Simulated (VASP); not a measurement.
# Ce (Fm-3m) in VASP: a series of runs, part 2 of 2

VASP 6.6.1. Earlier steps stand in the parts before.

**3. Single point, LDA**

Contents of INCAR:

```
SYSTEM = Ce
PREC = Accurate
ENCUT = 500
EDIFF = 1E-6
ISMEAR = 1
SIGMA = 0.2
LREAL = .FALSE.
LASPH = .TRUE.
NELM = 200
ALGO = Normal
ISIF = 2
LWAVE = .FALSE.
LCHARG = .FALSE.
NBANDS = 12
GGA_COMPAT = .FALSE.
LMAXMIX = 6
```

Contents of KPOINTS:

```
Automatic mesh
0
G
  12 12 12
  0 0 0
```

Contents of POSCAR:

```
Ce
1.0
    0.0000000000      2.2649297842      2.2649297842
    2.2649297842      0.0000000000      2.2649297842
    2.2649297842      2.2649297842      0.0000000000
Ce
1
Direct
    0.0000000000      0.0000000000      0.0000000000
```

Potentials or basis: VASP PAW LDA potentials, release 64 (Ce).

Started as:

```sh
$ cat potpaw_LDA.64/Ce/POTCAR > POTCAR
$ mpirun -np 1 vasp_std > vasp.out
```

OUTCAR:

```text
SYSTEM = Ce
   PREC = Accurate
   ENCUT = 500
   EDIFF = 1E-6
   ISMEAR = 1
   LREAL = .FALSE.
   LASPH = .TRUE.
   NELM = 200
   ISIF = 2

 ion  position               nearest neighbor table
   1  0.000  0.000  0.000-

  LATTYP: Found a face centered cubic cell.
 ALAT       =     4.5298595684

  Lattice vectors:

 A1 = (   0.0000000000,   2.2649297842,   2.2649297842)
 A2 = (   2.2649297842,   0.0000000000,   2.2649297842)
 A3 = (   2.2649297842,   2.2649297842,   0.0000000000)

Analysis of symmetry for initial positions (statically):
=====================================================================
 Subroutine PRICEL returns:
 Original cell was already a primitive cell.

 Routine SETGRP: Setting up the symmetry group for a
 face centered cubic supercell.

 Subroutine GETGRP returns: Found 48 space group operations
 (whereof 48 operations were pure point group operations)
 out of a pool of 48 trial point group operations.

The static configuration has the point symmetry O_h .

Analysis of symmetry for dynamics (positions and initial velocities):
=====================================================================
 Subroutine PRICEL returns:
 Original cell was already a primitive cell.

 Routine SETGRP: Setting up the symmetry group for a
 face centered cubic supercell.

 Subroutine GETGRP returns: Found 48 space group operations
 (whereof 48 operations were pure point group operations)
 out of a pool of 48 trial point group operations.

The dynamic configuration has the point symmetry O_h .

 Subroutine INISYM returns: Found 48 space group operations
 (whereof 48 operations are pure point group operations),
 and found     1 'primitive' translations

----------------------------------------------------------------------------------------

                                     Primitive cell

  volume of cell :      23.2378

  direct lattice vectors                    reciprocal lattice vectors
     0.000000000  2.264929784  2.264929784    -0.220757395  0.220757395  0.220757395
     2.264929784  0.000000000  2.264929784     0.220757395 -0.220757395  0.220757395
     2.264929784  2.264929784  0.000000000     0.220757395  0.220757395 -0.220757395

  length of vectors
     3.203094419  3.203094419  3.203094419     0.382363025  0.382363025  0.382363025

  position of ions in fractional coordinates (direct lattice)
     0.000000000  0.000000000  0.000000000

  ion indices of the primitive-cell ions
   primitive index   ion index
                 1           1

----------------------------------------------------------------------------------------

 KPOINTS: Automatic mesh

Automatic generation of k-mesh.
 Grid dimensions read from file:
 generate k-points for:   12   12   12

 Generating k-lattice:

  Cartesian coordinates                     Fractional coordinates (reciprocal lattice)
    -0.018396450  0.018396450  0.018396450     0.083333333  0.000000000  0.000000000
     0.018396450 -0.018396450  0.018396450     0.000000000  0.083333333  0.000000000
     0.018396450  0.018396450 -0.018396450     0.000000000  0.000000000  0.083333333

  Length of vectors
     0.031863585  0.031863585  0.031863585

  Shift w.r.t. Gamma in fractional coordinates (k-lattice)
     0.000000000  0.000000000  0.000000000

 Subroutine IBZKPT returns following result:
 ===========================================

 Found     72 irreducible k-points:

 Following reciprocal coordinates:
            Coordinates               Weight
  0.000000  0.000000  0.000000      1.000000
  0.083333  0.000000  0.000000      8.000000
  0.166667  0.000000  0.000000      8.000000
  0.250000  0.000000  0.000000      8.000000
  0.333333  0.000000  0.000000      8.000000
  0.416667  0.000000  0.000000      8.000000
[... 16 lines left out ...]
  0.500000  0.166667  0.000000     24.000000
 -0.416667  0.166667  0.000000     24.000000
 [... further k-points ...]
   k-points           NKPTS =     72   k-points in BZ     NKDIM =     72   number of bands    NBANDS=     12
   number of dos      NEDOS =    301   number of ions     NIONS =      1
   total plane-waves  NPLWV =  13824
   dimension x,y,z NGX =    24 NGY =   24 NGZ =   24
   dimension x,y,z NGXF=    48 NGYF=   48 NGZF=   48
   ions per type =               1
   NGX,Y,Z   is equivalent  to a cutoff of  12.46, 12.46, 12.46 a.u.
   NGXF,Y,Z  is equivalent  to a cutoff of  24.91, 24.91, 24.91 a.u.
 SYSTEM =  Ce
   PREC   = accura    normal or accurate (medium, high low for compatibility)
   ISTART =      0    job   : 0-new  1-cont  2-samecut
   ICHARG =      2    charge: 1-file 2-atom 10-const
   ISPIN  =      1    spin polarized calculation?
   LNONCOLLINEAR =      F non collinear calculations
   LSORBIT =      F    spin-orbit coupling
   LASPH  =      T    aspherical Exc in radial PAW
   ENCUT  =  500.0 eV  36.75 Ry    6.06 a.u.   5.84  5.84  5.84*2*pi/ulx,y,z
   NELM   =    200;   NELMIN=  2; NELMDL= -5     # of ELM steps
   EDIFF  = 0.1E-05   stopping-criterion for ELM
   LREAL  =      F    real-space projection
   EDIFFG = 0.1E-04   stopping-criterion for IOM
   NSW    =      0    number of steps for IOM
   IBRION =     -1    ionic relax: 0-MD 1-quasi-New 2-CG
   NFREE  =      0    steps in history (QN), initial steepest desc. (CG)
   ISIF   =      2    stress and relaxation
   ISYM   =      2    0-nonsym 1-usesym 2-fastsym
   POTIM  = 0.5000    time-step for ionic-motion
   TEBEG  =    0.0;   TEEND  =   0.0 temperature during run
   PSTRESS=    0.0 pullay stress
   NELECT =      12.0000    total number of electrons
   NUPDOWN=      -1.0000    fix difference up-down
   EMIN   =  10.00;   EMAX   =-10.00  energy-range for DOS
   EFERMI =   0.00;   METHOD = LEGACY
   ISMEAR =     1;   SIGMA  =   0.20  broadening in eV -4-tet -1-fermi 0-gaus
   EFERMI_NEDOS =   21; number of points for ismear=-14 and -15
   IALGO  =     38    algorithm
   IMIX   =      4    mixing-type and parameters
     AMIX     =   0.40;   BMIX     =  1.00
     AMIX_MAG =   1.60;   BMIX_MAG =  1.00
  volume/ion in A,a.u.               =      23.24       156.82
  Fermi-wavevector in a.u.,A,eV,Ry     =   1.313421  2.482005 23.471054  1.725074
  Thomas-Fermi vector in A             =   2.443745
   LORBIT       =      0    0 simple, 1 ext, 2 COOP (PROOUT), +10 PAW based schemes
   GGA     = CA    functional components
   LHFCALC =     F    Hartree Fock is set to
   AEXX    =    0.0000 exact exchange contribution
   IVDW    =     0    specifies the selected vdW correction
   LEPSILON=     F    determine dielectric tensor
   LRPA    =     F    only Hartree local field effects (RPA)
 non-spin polarized calculation
 Methfessel and Paxton  Order N= 1 SIGMA  =   0.20
  energy-cutoff  :      500.00
  volume of cell :       23.24
 maximum number of plane-waves:       609
   NGX = 11   NGY = 11   NGZ = 11

 number of electron      12.0000000 magnetization

 Free energy of the ion-electron system (eV)
  ---------------------------------------------------
  ext. energy  EPLUGINS =         0.00000000
  ---------------------------------------------------
  free energy    TOTEN  =        -6.89899485 eV

  energy without entropy =       -6.90468856  energy(sigma->0) =       -6.90089275

 E-fermi :  10.6818     XC(G=0): -12.1441

 val. band max:       10.6723177720   @ k =   0.2500   0.0833   0.0000
 cond. band min:      10.6842960928   @ k =  -0.2500   0.3333   0.0833
 fundamental gap:      0.0119783208
 Fermi energy:        10.6818303503

 k-point     1 :       0.0000    0.0000    0.0000
  band No.  band energies     occupation
      1     -24.1620      2.00000
      2      -4.6619      2.00000
      3      -4.6619      2.00000
      4      -4.6619      2.00000
      5       8.2369      2.00000
      6      10.2847      2.01674
      7      11.0430     -0.02843
      8      11.0430     -0.02843
      9      11.0430     -0.02843
     10      11.9662     -0.00000
     11      11.9662     -0.00000
     12      11.9662     -0.00000
[... 331 lines left out ...]
 k-point    24 :      -0.4167    0.1667    0.0000
  band No.  band energies     occupation
      1     -23.2439      2.00000
      2      -8.3194      2.00000
      3      -6.0242      2.00000
      4      -5.3308      2.00000
      5       9.2430      2.00000
      6      10.0120      2.00002
      7      11.0583     -0.02296
      8      11.1150     -0.00902
      9      11.4106     -0.00000
     10      11.5536     -0.00000
     11      11.7929     -0.00000
     12      11.8228     -0.00000

 [... further k-points ...]

------------------------ aborting loop because EDIFF is reached ----------------------------------------

  FORCE on cell =-STRESS in cart. coord.  units (eV):
  Direction    XX          YY          ZZ          XY          YZ          ZX
  --------------------------------------------------------------------------------------
  -------------------------------------------------------------------------------------
  Total       -0.1423033     -0.1423033     -0.1423033      0.0000000      0.0000000      0.0000000
  in kB       -9.8114084     -9.8114084     -9.8114084      0.0000000      0.0000000      0.0000000
  external PRESSURE =      -9.8114084 kB  Pullay stress =       0.0000000 kB

 VOLUME and BASIS-vectors are now :
 -----------------------------------------------------------------------------
  energy-cutoff  :      500.00
  volume of cell :       23.24
      direct lattice vectors                 reciprocal lattice vectors
     0.000000000  2.264929784  2.264929784    -0.220757395  0.220757395  0.220757395
     2.264929784  0.000000000  2.264929784     0.220757395 -0.220757395  0.220757395
     2.264929784  2.264929784  0.000000000     0.220757395  0.220757395 -0.220757395

 POSITION                                       TOTAL-FORCE (eV/Angst)
 -----------------------------------------------------------------------------------
      0.00000      0.00000      0.00000         0.000000      0.000000      0.000000
 -----------------------------------------------------------------------------------
    total drift:                               -0.000000      0.000000      0.000000

  FREE ENERGIE OF THE ION-ELECTRON SYSTEM (eV)
  ---------------------------------------------------
  free  energy   TOTEN  =        -6.8989948483 eV

  energy  without entropy=       -6.9046885589  energy(sigma->0) =       -6.90089275
```

Run time: 52 s. Hardware: 1 thread of Intel Xeon 8259CL, shared host; peak memory 0.12 GiB.

Results:

```yaml
Free_energy: -6.8990 eV
Pressure: -1.0 GPa
Band_gap_on_the_k_mesh: zero (bands 6 and 7 overlap by 0.31 eV)
```

Caveat: spin-orbit coupling is left out, which moves the levels of the heavy elements; semilocal functionals describe open f shells poorly, which spoils levels, moments and volumes.

**4. Single point, LDA**

Contents of INCAR:

```
SYSTEM = Ce
PREC     = Accurate       ! precision mode
ENCUT    = 500            ! plane-wave cutoff, eV
EDIFF    = 1E-6           ! SCF threshold, eV
ISMEAR   = 1              ! smearing method
SIGMA    = 1.0            ! smearing width, eV
LREAL    = .FALSE.        ! projectors in reciprocal space
LASPH    = .TRUE.         ! aspherical terms in the spheres
NELM     = 200            ! most SCF steps
ALGO     = Normal         ! electronic algorithm
ISIF     = 2              ! what is computed and relaxed
LWAVE    = .FALSE.        ! write WAVECAR
LCHARG   = .FALSE.        ! write CHGCAR
NBANDS   = 12             ! bands
GGA_COMPAT= .FALSE.      
LMAXMIX  = 6              ! l up to which the mixer works
```

Contents of KPOINTS:

```
regular mesh
0
G
  12 12 12
  0 0 0
```

POSCAR is that of step 3.

Potentials or basis: VASP PAW LDA potentials, release 64 (Ce).

Started as:

```sh
$ cat potpaw_LDA.64/Ce/POTCAR > POTCAR
$ mpirun -np 1 vasp_std > vasp.out
```

OUTCAR:

```text
SYSTEM = Ce
   PREC = Accurate
   ENCUT = 500
   EDIFF = 1E-6
   ISMEAR = 1
   LREAL = .FALSE.
   LASPH = .TRUE.
   NELM = 200
   ISIF = 2

 ion  position               nearest neighbor table
   1  0.000  0.000  0.000-

  LATTYP: Found a face centered cubic cell.
 ALAT       =     4.5298595684

  Lattice vectors:

 A1 = (   0.0000000000,   2.2649297842,   2.2649297842)
 A2 = (   2.2649297842,   0.0000000000,   2.2649297842)
 A3 = (   2.2649297842,   2.2649297842,   0.0000000000)
[... 537 lines left out ...]
     11      11.8950     -0.06993
     12      11.9216     -0.06892

 [... further k-points ...]

------------------------ aborting loop because EDIFF is reached ----------------------------------------

  FORCE on cell =-STRESS in cart. coord.  units (eV):
  Direction    XX          YY          ZZ          XY          YZ          ZX
  --------------------------------------------------------------------------------------
  -------------------------------------------------------------------------------------
  Total       -0.1648495     -0.1648495     -0.1648495      0.0000000      0.0000000      0.0000000
  in kB      -11.3659055    -11.3659055    -11.3659055      0.0000000      0.0000000      0.0000000
  external PRESSURE =     -11.3659055 kB  Pullay stress =       0.0000000 kB

 VOLUME and BASIS-vectors are now :
 -----------------------------------------------------------------------------
  energy-cutoff  :      500.00
  volume of cell :       23.24
      direct lattice vectors                 reciprocal lattice vectors
     0.000000000  2.264929784  2.264929784    -0.220757395  0.220757395  0.220757395
     2.264929784  0.000000000  2.264929784     0.220757395 -0.220757395  0.220757395
     2.264929784  2.264929784  0.000000000     0.220757395  0.220757395 -0.220757395

 POSITION                                       TOTAL-FORCE (eV/Angst)
 -----------------------------------------------------------------------------------
      0.00000      0.00000      0.00000        -0.000000     -0.000000     -0.000000
 -----------------------------------------------------------------------------------
    total drift:                               -0.000000      0.000000     -0.000000

  FREE ENERGIE OF THE ION-ELECTRON SYSTEM (eV)
  ---------------------------------------------------
  free  energy   TOTEN  =        -6.7218411715 eV

  energy  without entropy=       -6.8924001520  energy(sigma->0) =       -6.77869417
```

stdout:

```text
POSCAR found type information on POSCAR Ce
 POSCAR found :  1 types and       1 ions
 scaLAPACK will be used
 LDA part: xc-table for (Slater(with rela. corr.)+CA(PZ))
 , standard interpolation
 POSCAR, INCAR and KPOINTS ok, starting setup
 FFT: planning ... GRIDC
 FFT: planning ... GRID_SOFT
 FFT: planning ... GRID
 WAVECAR not read
 entering main loop
 -----------------------------------------------------------------------------
|                                                                             |
|                                                                             |
|     Your highest band is occupied at some k-points! Unless you are          |
|     performing a calculation for an insulator or semiconductor, without     |
|     unoccupied bands, you have included TOO FEW BANDS!! Please increase     |
|     the parameter NBANDS in file INCAR to ensure that the highest band      |
|     is unoccupied at all k-points. It is always recommended to include      |
|     a few unoccupied bands to accelerate the convergence of                 |
|     molecular-dynamics runs (even for insulators or semiconductors),        |
|     since the presence of unoccupied bands improves wavefunction            |
|     prediction and helps to suppress 'band-crossings'.                      |
|                                                                             |
 -----------------------------------------------------------------------------
```

Run time: 60 s. Hardware: 1 thread of Intel Xeon 8259CL, shared host; peak memory 0.12 GiB.

Results:

* Free energy: -6.7218 eV
* Pressure: -1.1 GPa
* Band gap on the k mesh: zero (bands 6 and 7 overlap by 0.33 eV)

Caveat: the highest band isn't always empty, so the run may have too few bands; so wide a smearing shifts energies and pressures; spin-orbit coupling is left out, which moves the levels of the heavy elements; semilocal functionals describe open f shells poorly, which spoils levels, moments and volumes.

**5. Overview**

```tsv
smearing	gap on the mesh (eV)	pressure (GPa)
methfessel-paxton 0.1 eV	none	-0.8
methfessel-paxton 0.2 eV	none	-1.0
methfessel-paxton 1 eV	none	-1.1
```

Alike in all rows: task single point; level LDA; potentials or basis VASP PAW LDA potentials, release 64 (Ce); no spin polarisation; cell as given; k mesh 12 × 12 × 12; cutoff (eV) 500.

Caveats: spin-orbit coupling is left out, which moves the levels of the heavy elements; semilocal functionals describe open f shells poorly, which spoils levels, moments and volumes; the highest band isn't always empty, so the run may have too few bands (at least some runs); so wide a smearing shifts energies and pressures (at least some runs).

Total energies depend on the potentials used, so only differences within one code and one set of settings carry meaning.

The gap in the log of VASP goes by the Fermi energy; the results here count the filled bands.

A second look at the settings:

The output of one of the VASP runs behind these results (Ce, LDA, 12×12×12 mesh) holds a warning:

```
Your highest band is occupied at some k-points! Unless you are
performing a calculation for an insulator or semiconductor, without
unoccupied bands, you have included TOO FEW BANDS!! Please increase
the parameter NBANDS in file INCAR to ensure that the highest band
is unoccupied at all k-points. It is always recommended to include
a few unoccupied bands to accelerate the convergence of
molecular-dynamics runs (even for insulators or semiconductors),
since the presence of unoccupied bands improves wavefunction
prediction and helps to suppress 'band-crossings'.
```

With 12 bands the highest one wasn't always empty. A run without an empty band can't tell whether further states should be occupied, and if they should, its results are off.

So the calculation was run again with this line in the INCAR, and nothing else changed:

```
NBANDS = 18
```

The warning no longer appears.

|  | first run | second run |
| --- | --- | --- |
| energy per atom, σ → 0 (eV) | -6.7787 | -6.7849 |
| pressure (GPa) | -1.14 | -1.54 |

With the change the energy per atom falls by 0.0062 eV and the pressure falls by 0.40 GPa. As far as this setting goes, the second run's values are the better ones. The other settings and the input cell are as before, and weren't tested.

Both runs used VASP 6.6.1, the later one in a build with local bug fixes that don't change this comparison. The second took 13 s on one core of an Intel Xeon 6975P-C, on a shared host.
